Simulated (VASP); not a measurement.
A run of VASP 6.6.1 is set up as follows.

File POSCAR:

```
Ag2IBr
1.0
    4.2407943490      0.0000000000      0.0000000000
    0.0000000000      4.2407943490      0.0000000000
    0.0000000000      0.0000000000      5.9056360092
Br Ag I
1 2 1
Direct
    0.0000000000      0.0000000000      0.0000000000
    0.0000000000      0.0000000000      0.5000000000
    0.5000000000      0.5000000000      0.0000000000
    0.5000000000      0.5000000000      0.5000000000
```

Contents of INCAR.step1:

```
SYSTEM = Ag2IBr
ALGO = Normal
EDIFF = 1E-8
ENCUT = 500
GGA = CA
ISMEAR = 0
LASPH = .True.
LCHARG = .False.
LREAL = .False.
LWAVE = .True.
NELM = 80
PREC = Accurate
SIGMA = 0.01
```

File INCAR.step2:

```
SYSTEM = Ag2IBr
ALGO = Exact
EDIFF = 1E-8
ENCUT = 500
GGA = CA
ISMEAR = 0
ISTART = 1
LASPH = .True.
LCHARG = .False.
LOPTICS = .True.
LREAL = .False.
LWAVE = .True.
NBANDS = 48
NELM = 1
PREC = Accurate
SIGMA = 0.01
```

The input INCAR.step3:

```
SYSTEM = Ag2IBr
ALGO = EVGW0
EDIFF = 1E-8
ENCUT = 500
ENCUTGW = 60.0
GGA = CA
ISMEAR = 0
ISTART = 1
LASPH = .True.
LCHARG = .False.
LREAL = .False.
LWAVE = .False.
NBANDS = 48
NBANDSGW = 26
NELMGW = 1
NOMEGA = 48
PREC = Accurate
PRECFOCK = Fast
SIGMA = 0.01
```

The input KPOINTS:

```
k-points
0
Gamma
  2 2 2
  0 0 0
```

Potentials or basis: VASP PAW LDA potentials, release 64 (Br_GW, Ag_GW, I_GW).

The run is started by

```console
$ cat potpaw_LDA.64/Br_GW/POTCAR potpaw_LDA.64/Ag_GW/POTCAR potpaw_LDA.64/I_GW/POTCAR > POTCAR
$ cp INCAR.step1 INCAR
$ mpirun -np 1 vasp_std > vasp.out
$ cp INCAR.step2 INCAR
$ mpirun -np 1 vasp_std > vasp.out
$ cp INCAR.step3 INCAR
$ mpirun -np 1 vasp_std > vasp.out
```

Estimate the quasiparticle gap.

1.42 eV.

Estimate the least direct quasiparticle gap.

3.05 eV.

Predict the least direct gap of the starting levels on the mesh.

1.94 eV.

Caveat: the k points lie up to 0.74 Å⁻¹ apart; screening cutoff and mesh are small and nothing is extrapolated, so the quasiparticle values aren't converged; spin-orbit coupling is left out, which moves the levels of the heavy elements.

Timing: the VASP run behind this (4 atoms in its input) needed 5.2 min of wall time on one MPI rank of Intel Xeon Platinum 8488C (Sapphire Rapids). The host was shared, so the time is rough.

A closer look at the VASP input:

The output of the VASP run above holds a warning:

```
Automatic setting of frequency mesh for GW failed. Frequency mesh
properly not suitable for determining QP energies. Consider
increasing number of kpoints.
```

The frequency grid, with NOMEGA = 48 and OMEGAMAX left to VASP, is too coarse for a Kohn–Sham gap of 0.16 eV. The warning speaks of k-points, but it appears when OMEGAMAX/NOMEGA is more than about half the Kohn–Sham gap, and a denser frequency grid ends it on the same k mesh.

The run was repeated with these lines in the INCAR, all else as before:

```
NOMEGA = 400
OMEGAMAX = 30
```

The warning no longer appears. A third run, with NOMEGA = 608, tests whether that is enough.

|  | first run | second run | third run |
| --- | --- | --- | --- |
| quasiparticle gap (eV) | 1.42 | 1.38 | 1.40 |
| least direct quasiparticle gap (eV) | 3.05 | 3.02 | 3.03 |

Here the coarse grid did little harm: the three values of the gap lie within 0.04 eV, and those of the direct gap within 0.03 eV. That could only be known by checking. The k mesh, the bands and the response cutoff are unchanged, so this says nothing about their convergence.

All runs used VASP 6.6.1, the later ones in a build with local bug fixes that don't change this comparison. The second took 164 s on one core of an Intel Xeon 6975P-C, on a shared host.
